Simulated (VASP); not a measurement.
The system is HfWS4.

```xyz
6
Lattice="5.4310 0.0000 0.0000 0.0000 5.4310 0.0000 0.0000 0.0000 5.4310" Properties=species:S:1:pos:R:3 pbc="T T T"
Hf    0.0000    0.0000    0.0000
W     2.7155    2.7155    2.7155
S     3.9682    3.9682    3.9682
S     1.4628    1.4628    3.9682
S     1.4628    3.9682    1.4628
S     3.9682    1.4628    1.4628
```

The cell was built from a structure type or drawn by symmetry, and may not be a known phase.

- Program: VASP 6.6.1
- Task: relaxation of cell and atoms
- Functional: PBE
- Potentials or basis: VASP PAW PBE potentials, release 64 (Hf_pv, W_sv, S)
- Cutoff: 600 eV
- k mesh: 4 × 4 × 4
- Occupations: gaussian, width 0.1 eV
- Spin: no spin polarisation

At the start: pressure -0.8 GPa; volume 26.70 Å³/atom.

Q: How do energy, volume and symmetry change on relaxing?

A: Over 8 steps the energy falls by 99.4 meV/atom and the volume is 25.35 Å³/atom (-5.0 %); space group P-43m (No. 215, to 0.1 Å) before and after.

Step by step:
```
step  energy change (eV)  largest force (eV/Å)  pressure (GPa)  volume (Å³)
   1              0.0000                2.6570           -0.82       160.19
   2             -0.5115                0.7741           -2.92       157.03
   3             -0.5450                0.0986           -2.93       157.66
   4             -0.5417                0.2167            3.18       146.96
   5             -0.5952                0.1415           -0.14       152.26
   6             -0.5952                0.1432           -0.08       152.15
   7             -0.5964                0.0461            0.09       152.09
   8             -0.5965                0.0007            0.04       152.11
```

Final structure:
```
CELL_PARAMETERS angstrom
5.33806 0.00000 0.00000
0.00000 5.33806 0.00000
0.00000 0.00000 5.33806
ATOMIC_POSITIONS crystal
Hf 0.00000 0.00000 0.00000
W 0.50000 0.50000 0.50000
S 0.74169 0.74169 0.74169
S 0.25831 0.25831 0.74169
S 0.25831 0.74169 0.25831
S 0.74169 0.25831 0.25831
```

Caveat: the highest band isn't always empty, so the run may have too few bands.

The PBE cell relaxation behind this (6 atoms in its input) needed 9.3 min of wall time on one MPI rank of Intel Xeon 8259CL. The command was `mpirun -np 1 vasp_std > vasp.out`. The host was shared with other jobs, which can slow a run.

Refining the calculation:

There is a warning in the output of the VASP run above:

```
Your highest band is occupied at some k-points! Unless you are
performing a calculation for an insulator or semiconductor, without
unoccupied bands, you have included TOO FEW BANDS!! Please increase
the parameter NBANDS in file INCAR to ensure that the highest band
is unoccupied at all k-points. It is always recommended to include
a few unoccupied bands to accelerate the convergence of
molecular-dynamics runs (even for insulators or semiconductors),
since the presence of unoccupied bands improves wavefunction
prediction and helps to suppress 'band-crossings'.
```

With 28 bands the highest one wasn't always empty. A run without an empty band can't tell whether further states should be occupied, and if they should, its results are off.

The run was repeated with this line in the INCAR, and nothing else changed:

```
NBANDS = 40
```

The warning no longer appears.

|  | first run | second run |
| --- | --- | --- |
| relaxed volume per atom (Å³) | 25.35 | 25.35 |
| relaxed length of the first cell vector (Å) | 5.338 | 5.338 |

Here the values hardly move, which could only be known by checking. The table's cell vectors are those of the input file, which needn't be the axes named or drawn above.

Both runs used VASP 6.6.1, the later one in a build with local bug fixes. The second took 6.4 min on one core of an Intel Xeon Platinum 8259CL, on a shared host.
